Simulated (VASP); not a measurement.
# Which face does Mo expose?, part 5 of 6

How do surface energy, work function and relaxation of Mo depend on the face?

VASP 6.6.1; PBEsol; plane waves and PAW (Mo).

So far. Step 5 (Vacuum level and density of states, 7 atoms, face …): The vacuum level lies 4.64 eV above the Fermi level at the upper face; both faces agree, as the slab has next to no dipole. Step 6 (Relaxing the slab, 9 atoms, face Mo(100)): The run ended after 12 ionic steps, 0.359 eV below its first step, once the forces on the free atoms met EDIFFG = -0.03.

### Step 7. Vacuum level and density of states, 9 atoms, face Mo(100)

The input, INCAR:

```
SYSTEM = Mo
PREC = Normal
ENCUT = 320
EDIFF = 1E-06
NELM = 120
ISMEAR = 1
SIGMA = 0.15
LREAL = .FALSE.
ALGO = Fast
GGA = PS
NBANDS = 36
LASPH = .TRUE.
LORBIT = 11
LWAVE = .FALSE.
LCHARG = .TRUE.
KPAR = 4
IDIPOL = 3
LDIPOL = .TRUE.
DIPOL = 0.5 0.5 0.5
LVHAR = .TRUE.
LVACPOTAV = .TRUE.
NEDOS = 1500
```

The input, POSCAR:

```
Mo
1.0
    3.1216617142      0.0000000000      0.0000000000
    0.0000000000      3.1216617142      0.0000000000
    0.0000000000      0.0000000000     27.4866468568
Mo
9
Direct
    0.0000000000      0.0000000000      0.2796083456
    0.5000000000      0.5000000000      0.3285405469
    0.0000000000      0.0000000000      0.3872045154
    0.5000000000      0.5000000000      0.4435599841
    0.0000000000      0.0000000000      0.5000000000
    0.5000000000      0.5000000000      0.5564400159
    0.0000000000      0.0000000000      0.6127954846
    0.5000000000      0.5000000000      0.6714594531
    0.0000000000      0.0000000000      0.7203916544
```

The input, KPOINTS:

```
Automatic mesh
0
Gamma
10 10 1
0 0 0
```

PAW data sets: Mo (PBE family, release 64).

Launch:

```
$ mpirun -np 4 vasp_std
```

The log of the run:

```text
[... set-up lines as in an earlier step ...]
 entering main loop
       N       E                     dE             d eps       ncg     rms          rms(c)
DAV:   1     0.192101341704E+03    0.19210E+03   -0.17194E+04  1512   0.844E+02
DAV:   2    -0.837813248027E+02   -0.27588E+03   -0.25882E+03  1916   0.223E+02
DAV:   3    -0.109229973290E+03   -0.25449E+02   -0.24656E+02  2296   0.599E+01
DAV:   4    -0.110517026762E+03   -0.12871E+01   -0.12594E+01  2272   0.133E+01
DAV:   5    -0.110576024053E+03   -0.58997E-01   -0.58412E-01  2488   0.258E+00    0.462E+01
RMM:   6    -0.117482335792E+03   -0.69063E+01   -0.91062E+01  2282   0.245E+01    0.246E+01
RMM:   7    -0.177178960918E+03   -0.59697E+02   -0.20588E+02  2543   0.380E+01    0.303E+01
RMM:   8    -0.103657808517E+03    0.73521E+02   -0.81299E+01  1893   0.284E+01    0.117E+01
RMM:   9    -0.101862446454E+03    0.17954E+01   -0.10508E+01  1967   0.116E+01    0.541E+00
RMM:  10    -0.101903129699E+03   -0.40683E-01   -0.37132E+00  2392   0.511E+00    0.351E+00
RMM:  11    -0.101945870662E+03   -0.42741E-01   -0.46655E-01  2377   0.195E+00    0.343E+00
RMM:  12    -0.101989059908E+03   -0.43189E-01   -0.20642E-01  2028   0.155E+00    0.345E+00
RMM:  13    -0.101874777797E+03    0.11428E+00   -0.43208E-01  2220   0.193E+00    0.177E+00
RMM:  14    -0.101846774794E+03    0.28003E-01   -0.64408E-02  1901   0.103E+00    0.111E+00
RMM:  15    -0.101839157348E+03    0.76174E-02   -0.67846E-02  2147   0.729E-01    0.705E-01
RMM:  16    -0.101839260909E+03   -0.10356E-03   -0.12987E-02  2030   0.425E-01    0.628E-01
RMM:  17    -0.101835222440E+03    0.40385E-02   -0.21978E-02  2254   0.401E-01    0.267E-01
RMM:  18    -0.101835765625E+03   -0.54318E-03   -0.89359E-03  2436   0.230E-01    0.158E-01
RMM:  19    -0.101835937761E+03   -0.17214E-03   -0.18069E-03  2003   0.142E-01    0.772E-02
RMM:  20    -0.101836083835E+03   -0.14607E-03   -0.86174E-04  2187   0.843E-02    0.545E-02
RMM:  21    -0.101836050297E+03    0.33538E-04   -0.26809E-04  2046   0.527E-02    0.174E-02
RMM:  22    -0.101836073672E+03   -0.23375E-04   -0.18168E-04  2308   0.332E-02    0.166E-02
RMM:  23    -0.101836094091E+03   -0.20419E-04   -0.12117E-04  2040   0.337E-02    0.281E-02
RMM:  24    -0.101836107775E+03   -0.13684E-04   -0.53784E-05  2262   0.198E-02    0.242E-02
RMM:  25    -0.101836129629E+03   -0.21854E-04   -0.62527E-05  2092   0.237E-02    0.637E-03
RMM:  26    -0.101836172378E+03   -0.42749E-04   -0.16210E-05  1943   0.116E-02    0.107E-02
RMM:  27    -0.101836193692E+03   -0.21314E-04   -0.65324E-06  1617   0.951E-03    0.279E-03
RMM:  28    -0.101836200463E+03   -0.67711E-05   -0.23829E-06  1256   0.501E-03    0.219E-03
RMM:  29    -0.101836204898E+03   -0.44348E-05   -0.66071E-07  1109   0.286E-03    0.107E-03
RMM:  30    -0.101836206282E+03   -0.13836E-05   -0.33604E-07  1025   0.193E-03    0.129E-03
RMM:  31    -0.101836206707E+03   -0.42528E-06   -0.14105E-07   716   0.134E-03
 [... a notice as in an earlier step ...]

   1 F= -.10183621E+03 E0= -.10183871E+03  d E =0.752381E-02
```

Elapsed: 95 s, on 4 MPI ranks of AMD EPYC 7571, shared host; peak memory 0.73 GiB; 5.5 min of CPU time.

Parts of OUTCAR (step 7):

```text
   NELECT =      54.0000    total number of electrons

 dipolmoment           0.000000      0.000000     -0.000000 electrons x Angstroem

 E-fermi :   1.6367

 k-point     1 :       0.0000    0.0000    0.0000
  band No.  band energies     occupation
    ...
     27       1.3817      2.03711
     28       1.3817      2.03711
     29       1.6017      1.38279
     30       1.6047      1.35204
     31       1.6708      0.62581
     32       1.8327     -0.06907
     33       2.0908     -0.00016
     34       2.0908     -0.00016
     35       2.6942     -0.00000
     36       2.8037     -0.00000

  Total       -3.1417547     -3.1417547     -0.5742182      0.0000000      0.0000000      0.0000000
  in kB      -18.7927099    -18.7927099     -3.4347421      0.0000000      0.0000000      0.0000000
  external PRESSURE =     -13.6733873 kB  Pullay stress =       0.0000000 kB

 POSITION                                       TOTAL-FORCE (eV/Angst)
 -----------------------------------------------------------------------------------
      0.00000      0.00000      7.68550        -0.000000     -0.000000     -0.006482
      1.56083      1.56083      9.03048        -0.000000     -0.000000      0.018751
      0.00000      0.00000     10.64295        -0.000000      0.000000      0.001954
      1.56083      1.56083     12.19198        -0.000000      0.000000     -0.013808
      0.00000      0.00000     13.74332        -0.000000     -0.000000      0.000000
      1.56083      1.56083     15.29467         0.000000      0.000000      0.013808
      0.00000      0.00000     16.84369         0.000000     -0.000000     -0.001954
      1.56083      1.56083     18.45617         0.000000     -0.000000     -0.018751
      0.00000      0.00000     19.80115        -0.000000     -0.000000      0.006482
 -----------------------------------------------------------------------------------
    total drift:                                0.000000      0.000000     -0.000000

  FREE ENERGIE OF THE ION-ELECTRON SYSTEM (eV)
  ---------------------------------------------------
  free  energy   TOTEN  =      -101.8362067068 eV

  energy  without entropy=     -101.8437305119  energy(sigma->0) =     -101.83871464

 vacuum level on the upper side and lower side of the slab         5.635         5.635

[... 7 parts as in an earlier step ...]

[... 10 further parts left out ...]
```

Numbers from this step:

- electronic cycles: 31
- Fermi energy: 1.637 eV
- vacuum levels: 5.635, 5.635 eV
- work functions of the upper and lower face: 3.998, 3.998 eV

The planar average of the electrostatic potential oscillates, so the rows of the table below give means over windows of 1.6 Å about each position, cut where the curve ends. Its maxima inside the range that stand out by 2 % of the span (Å: eV): 9.8: -6.08, 11.5: -6.55, 12.9: -6.62, 14.5: -6.62, 16.0: -6.55, 17.6: -6.08. Its minima: 8.4: -8.11, 10.7: -7.50, 12.3: -7.55, 13.7: -7.68, 15.2: -7.55, 16.8: -7.50, 19.1: -8.11.

Zero at the Fermi level. The planar average of the electrostatic potential by height; means over each step:

height (Å), planar average of the electrostatic potential (eV) and a bar from the least value:
```
     0.80       4.00 ##############################
     2.40       4.00 ##############################
     4.00       3.98 ##############################
     5.60       3.42 #############################
     7.20      -3.84 ##########
     8.80      -7.69 
    10.40      -6.79 ##
    12.00      -7.00 ##
    13.60      -7.09 ##
    15.20      -7.01 ##
    16.80      -6.88 ##
    18.40      -7.35 #
    20.00      -5.46 ######
    21.60       2.90 ###########################
    23.20       3.97 ##############################
    24.80       4.00 ##############################
    26.40       4.00 ##############################
```

Density of states in the PAW spheres, an atom over height of the layer and energy from the Fermi level.

Values in states/eV, 22 rows by 9 columns, each cell a mean:
```
0.88 0.45 0.86 0.55 0.96 0.55 0.86 0.45 0.88
1.63 0.39 0.82 0.42 0.70 0.42 0.82 0.39 1.63
1.98 0.57 0.55 0.60 0.34 0.60 0.55 0.57 1.98
1.19 0.55 0.50 0.60 0.37 0.60 0.50 0.55 1.19
0.87 0.70 0.72 0.81 0.66 0.81 0.72 0.70 0.87
0.99 0.88 1.07 1.16 1.04 1.16 1.07 0.88 0.99
1.21 1.18 1.24 1.42 1.55 1.42 1.24 1.18 1.21
0.93 1.17 0.79 0.85 1.03 0.85 0.79 1.17 0.93
1.22 1.68 1.20 1.11 1.14 1.11 1.20 1.68 1.22
1.07 1.74 1.52 1.53 1.59 1.53 1.52 1.74 1.07
1.07 1.57 1.38 1.18 1.29 1.18 1.38 1.57 1.07
0.77 1.06 1.01 0.96 0.88 0.96 1.01 1.06 0.77
0.50 1.10 1.26 1.23 1.25 1.23 1.26 1.10 0.50
0.39 0.96 1.08 1.05 1.12 1.05 1.08 0.96 0.39
0.26 0.65 0.82 0.89 0.97 0.89 0.82 0.65 0.26
0.08 0.20 0.28 0.33 0.38 0.33 0.28 0.20 0.08
0.02 0.05 0.07 0.06 0.04 0.06 0.07 0.05 0.02
0.03 0.07 0.10 0.10 0.10 0.10 0.10 0.07 0.03
0.00 0.01 0.03 0.04 0.04 0.04 0.03 0.01 0.00
0.00 0.01 0.02 0.03 0.04 0.03 0.02 0.01 0.00
0.00 0.00 0.00 0.00 0.00 0.00 0.00 0.00 0.00
0.00 0.00 0.00 0.00 0.00 0.00 0.00 0.00 0.00
```
Columns: height of the layer (Å) from 7.7 to 19.8 (not evenly spaced); rows upwards: energy from the Fermi level (eV) from -7.9 to 0.5.

Valence density in the ca plane at fractional y = 0.000, with atoms of Mo within 0.2 Å of it. It is the smooth field of the valence electrons, not physical close to the nuclei.

Ten even steps from '0' (0.0 e/Å³) to '9' (1.2 e/Å³), each cell a mean:
```
22247864222357763222468742224688510000000000
22234443222244442222344432223455310000000000
22222222222222222222222222222222100000000000
22222222222222222222222222222221100000000000
22222222222222222222222222222221100000000000
22223332222233332222233322223333210000000000
22246654222356653222456642224567410000000000
22247974222358863222479742224699620000000000
```
Columns run along c (16.0 Å, from fractional 0.32 to 0.90 of the cell), rows up along a (3.1 Å). Atoms in or near the plane, at fractional coordinates: Mo at (0.39, 0.00), Mo at (0.50, 0.00), Mo at (0.61, 0.00), Mo at (0.72, 0.00).

The map of layer states is cut here 0.5 eV above the Fermi level, so it leaves out the states above that.

The vacuum level lies 4.00 eV above the Fermi level at the upper face; both faces agree, as the slab has next to no dipole.

The program found no field-free point at its default tolerance, but its printed level agrees with the flat part of the planar average.

On this mesh the fine structure of the density of states is sampling noise, and high empty states may be cut by the number of bands.

### Step 8. Relaxing the slab, 11 atoms, face Mo(111)

System of this step: Mo(111). The cell holds 11 atoms: 11 Mo. Its edges and angles: a = 4.415 Å, b = 4.415 Å, c = 24.011 Å, α = 90.0°, β = 90.0°, γ = 60.0°. It derives from Mo. 11 layers of bcc Mo, cut at this functional's lattice. Vacuum lies along c.

The input, INCAR:

```
SYSTEM = Mo
PREC = Normal
ENCUT = 320
EDIFF = 1E-05
NELM = 120
ISMEAR = 1
SIGMA = 0.15
LREAL = .FALSE.
ALGO = Fast
GGA = PS
NBANDS = 44
LASPH = .TRUE.
LORBIT = 11
LWAVE = .FALSE.
LCHARG = .FALSE.
KPAR = 4
IBRION = 2
NSW = 40
ISIF = 2
EDIFFG = -0.03
POTIM = 0.4
MAXMIX = 40
```

The input, POSCAR:

```
Mo
1.0
    4.4146963334      0.0000000000      0.0000000000
    2.2073481667      3.8232391747      0.0000000000
    0.0000000000      0.0000000000     24.0114611551
Mo
11
Direct
    0.6666666700      0.6666666700      0.3123508400
    0.0000000000      0.0000000000      0.3498806700
    0.3333333300      0.3333333300      0.3874105000
    0.6666666700      0.6666666700      0.4249403300
    0.0000000000      0.0000000000      0.4624701700
    0.3333333300      0.3333333300      0.5000000000
    0.6666666700      0.6666666700      0.5375298300
    0.0000000000      0.0000000000      0.5750596700
    0.3333333300      0.3333333300      0.6125895000
    0.6666666700      0.6666666700      0.6501193300
    0.0000000000      0.0000000000      0.6876491600
```

The input, KPOINTS:

```
Automatic mesh
0
Gamma
9 9 1
0 0 0
```

Launch:

```
$ mpirun -np 4 vasp_std
```

The log of the run:

```text
[banner, memory and clock lines left out]
running    4 mpi-ranks, on    1 nodes
[...]
[... a notice as in an earlier step ...]

 LDA part: xc-table for (Slater+PW92), standard interpolation
 POSCAR, INCAR and KPOINTS ok, starting setup
[...]
entering main loop
       N       E                     dE             d eps       ncg     rms          rms(c)
DAV:   1     0.248000336968E+03    0.24800E+03   -0.19986E+04  1056   0.825E+02
DAV:   2    -0.970528655337E+02   -0.34505E+03   -0.31561E+03  1356   0.211E+02
DAV:   3    -0.131501393806E+03   -0.34449E+02   -0.32942E+02  1536   0.626E+01
DAV:   4    -0.133782627886E+03   -0.22812E+01   -0.22380E+01  1624   0.152E+01
[...]
RMM:  27    -0.121841799107E+03   -0.20324E-04   -0.78944E-06   649   0.733E-03    0.373E-03
RMM:  28    -0.121841819403E+03   -0.20296E-04   -0.21626E-06   483   0.490E-03    0.123E-03
RMM:  29    -0.121841821701E+03   -0.22979E-05   -0.46622E-07   391   0.355E-03
   1 F= -.12184182E+03 E0= -.12183906E+03  d E =-.121842E+03
[... from here on, the cycles between the ionic steps are left out ...]
   2 F= -.12237241E+03 E0= -.12237067E+03  d E =-.530589E+00
   3 F= -.12266221E+03 E0= -.12266236E+03  d E =-.820391E+00
   4 F= -.12266272E+03 E0= -.12266294E+03  d E =-.820895E+00
   5 F= -.12274923E+03 E0= -.12275262E+03  d E =-.865133E-01
   6 F= -.12277313E+03 E0= -.12277917E+03  d E =-.110417E+00
   7 F= -.12278491E+03 E0= -.12279101E+03  d E =-.117794E-01
   8 F= -.12278617E+03 E0= -.12279228E+03  d E =-.130329E-01
   9 F= -.12279164E+03 E0= -.12279766E+03  d E =-.547575E-02
  10 F= -.12279565E+03 E0= -.12280147E+03  d E =-.948061E-02
  11 F= -.12279571E+03 E0= -.12280161E+03  d E =-.653460E-04
  12 F= -.12279578E+03 E0= -.12280165E+03  d E =-.136835E-03
[...]
reached required accuracy - stopping structural energy minimisation
```

Elapsed: 9.3 min, on 4 MPI ranks; peak memory 0.96 GiB; 33 min of CPU time.

OUTCAR, selected parts (step 8):

```text
  Total       -5.4759058     -5.4759058     -0.5689398     -0.0000000      0.0000000     -0.0000000
  in kB      -21.6478942    -21.6478942     -2.2491891     -0.0000000      0.0000000     -0.0000000
  external PRESSURE =     -15.1816592 kB  Pullay stress =       0.0000000 kB

 POSITION                                       TOTAL-FORCE (eV/Angst)
 -----------------------------------------------------------------------------------
      4.41470      2.54883      7.77787         0.000000      0.000000     -0.004939
      0.00000      0.00000      8.49292         0.000000      0.000000     -0.002418
      2.20735      1.27441      9.16202        -0.000000     -0.000000      0.007738
      4.41470      2.54883     10.19246        -0.000000      0.000000      0.002369
      0.00000      0.00000     11.08250         0.000000      0.000000      0.001893
      2.20735      1.27441     12.00573         0.000000     -0.000000      0.000000
      4.41470      2.54883     12.92897        -0.000000     -0.000000     -0.001893
      0.00000      0.00000     13.81900         0.000000      0.000000     -0.002369
      2.20735      1.27441     14.84944         0.000000      0.000000     -0.007738
      4.41470      2.54883     15.51855        -0.000000      0.000000      0.002418
      0.00000      0.00000     16.23360        -0.000000      0.000000      0.004939
 -----------------------------------------------------------------------------------
    total drift:                               -0.000002     -0.000001     -0.000095

  FREE ENERGIE OF THE ION-ELECTRON SYSTEM (eV)
  ---------------------------------------------------
  free  energy   TOTEN  =      -122.7957839914 eV

  energy  without entropy=     -122.8133838970  energy(sigma->0) =     -122.80165063

[... 1 part as in an earlier step ...]

[... 3 further parts left out ...]
[key lines of the parts left out:]
E-fermi :   0.4706
```

The run keeps the 12 symmetry operations of its start, so it cannot find a distortion of lower symmetry.

Step by step:

```tsv
step	energy less that of the first step (eV)	largest force (eV/Å)
1	0.0000	2.2892
2	-0.5306	1.5442
3	-0.8204	0.8498
4	-0.8209	0.7676
5	-0.9074	0.4529
6	-0.9313	0.2385
7	-0.9431	0.1450
8	-0.9443	0.1641
9	-0.9498	0.1067
10	-0.9538	0.0368
11	-0.9539	0.0331
12	-0.9540	0.0077
```

The atoms that moved most (Å):

```tsv
atom	dx	dy	dz	length
Mo1	0.000	0.000	0.278	0.278
Mo11	0.000	0.000	-0.278	0.278
Mo9	0.000	0.000	0.140	0.140
Mo3	0.000	0.000	-0.140	0.140
Mo10	0.000	0.000	-0.092	0.092
Mo2	0.000	0.000	0.092	0.092
Mo7	0.000	0.000	0.022	0.022
Mo5	0.000	0.000	-0.022	0.022
```

The relaxed structure:

```cif
data_structure
_symmetry_space_group_name_H-M 'P 1'
_symmetry_Int_Tables_number 1
_cell_length_a 4.4147
_cell_length_b 4.4147
_cell_length_c 24.0115
_cell_angle_alpha 90.000
_cell_angle_beta 90.000
_cell_angle_gamma 60.000
_cell_volume 405.28
loop_
_atom_site_label
_atom_site_type_symbol
_atom_site_fract_x
_atom_site_fract_y
_atom_site_fract_z
_atom_site_occupancy
Mo1 Mo 0.66667 0.66667 0.32392 1
Mo2 Mo 0.00000 0.00000 0.35370 1
Mo3 Mo 0.33333 0.33333 0.38157 1
Mo4 Mo 0.66667 0.66667 0.42448 1
Mo5 Mo 0.00000 0.00000 0.46155 1
Mo6 Mo 0.33333 0.33333 0.50000 1
Mo7 Mo 0.66667 0.66667 0.53845 1
Mo8 Mo 0.00000 0.00000 0.57552 1
Mo9 Mo 0.33333 0.33333 0.61843 1
Mo10 Mo 0.66667 0.66667 0.64630 1
Mo11 Mo 0.00000 0.00000 0.67608 1
```

The run ended after 12 ionic steps, 0.954 eV below its first step, once the forces on the free atoms met EDIFFG = -0.03.

### Rerun: too few bands

The run discussed here is shown in an earlier part, not in this one.

The log of the work-function run of Mo at PBEsol with 7 atoms has this warning:

```text
 -----------------------------------------------------------------------------
|                                                                             |
|               ----> ADVICE to this user running VASP <----                  |
|                                                                             |
|     Your highest band is occupied at some k-points! Unless you are          |
|     performing a calculation for an insulator or semiconductor, without     |
|     unoccupied bands, you have included TOO FEW BANDS!! Please increase     |
|     the parameter NBANDS in file INCAR to ensure that the highest band      |
|     is unoccupied at all k-points. It is always recommended to include      |
|     a few unoccupied bands to accelerate the convergence of                 |
|     molecular-dynamics runs (even for insulators or semiconductors),        |
|     since the presence of unoccupied bands improves wavefunction            |
|     prediction and helps to suppress 'band-crossings'.                      |
|                                                                             |
 -----------------------------------------------------------------------------
```

With 28 bands, the top one holds electrons at some k points. With no empty band above it, the run can't tell whether further states should hold some too. If they should, the Fermi level and all that follows from it are off.

The log of the same run has this warning:

```text
 -----------------------------------------------------------------------------
|                                                                             |
|           W    W    AA    RRRRR   N    N  II  N    N   GGGG   !!!           |
|           W    W   A  A   R    R  NN   N  II  NN   N  G    G  !!!           |
|           W    W  A    A  R    R  N N  N  II  N N  N  G       !!!           |
|           W WW W  AAAAAA  RRRRR   N  N N  II  N  N N  G  GGG   !            |
|           WW  WW  A    A  R   R   N   NN  II  N   NN  G    G                |
|           W    W  A    A  R    R  N    N  II  N    N   GGGG   !!!           |
|                                                                             |
|     Did not find any points to average over, which means that no vacuum     |
|     field-free region was found. Please increase the size of  your cell     |
|     in the dimension of the dipole correction to obtain accurate            |
|     workfunction values.                                                    |
|                                                                             |
 -----------------------------------------------------------------------------
```

Levels are measured from the potential in the vacuum, so it has to be flat there. Widening the vacuum shows whether it was wide enough.

The rerun has more bands and has 16 Å more vacuum, with the slab unchanged. Changes to INCAR:

```diff
-NBANDS = 28
+NBANDS = 48
```

Before and after:

| run | bands | cell height (Å) | work function, upper face (eV) | wall time |
| --- | --- | --- | --- | --- |
| first run | 28 | 28.2 | 4.644 | 3.6 min |
| the same again | 28 | 28.2 | 4.644 | 36 s |
| test | 40 | 36.2 | 4.645 | 54 s |
| rerun | 48 | 44.2 | 4.645 | 70 s |

The last step of the series changes these results by at most 0.001 eV, which is about how well the rerun is converged in these settings. The warning on the bands is gone from the rerun's log. The rerun's log still has the warning on the vacuum. The first run was on 4 MPI ranks of AMD EPYC 7571, shared host. The new runs used another build of VASP 6.6.1, on 4 MPI ranks of AMD EPYC (Zen 4) in a virtual machine, shared host.

The work function at the upper face goes from 4.644 to 4.645 eV (0.0 %). The other numbers above are still those of the first settings.

(Continued in part 6 of 6.)

[Lines on the potential files, build, host, timing and source positions are cut from VASP's logs without a mark.]

[Logs are printed without paths, hosts, clocks, repeated set-up lines and the standing remarks that a program may print on its own settings, such as how far it seeks lower states.]

[Hosts, paths, dates, database ids (printed as entryN), source tags and the programs' standing remarks are cut or masked in the printed files.]

[Runs that stopped without an error message from VASP are left out.]

[In band tables of VASP the shares of atoms and orbitals are scaled to a sum of 1 inside the atoms' spheres.]
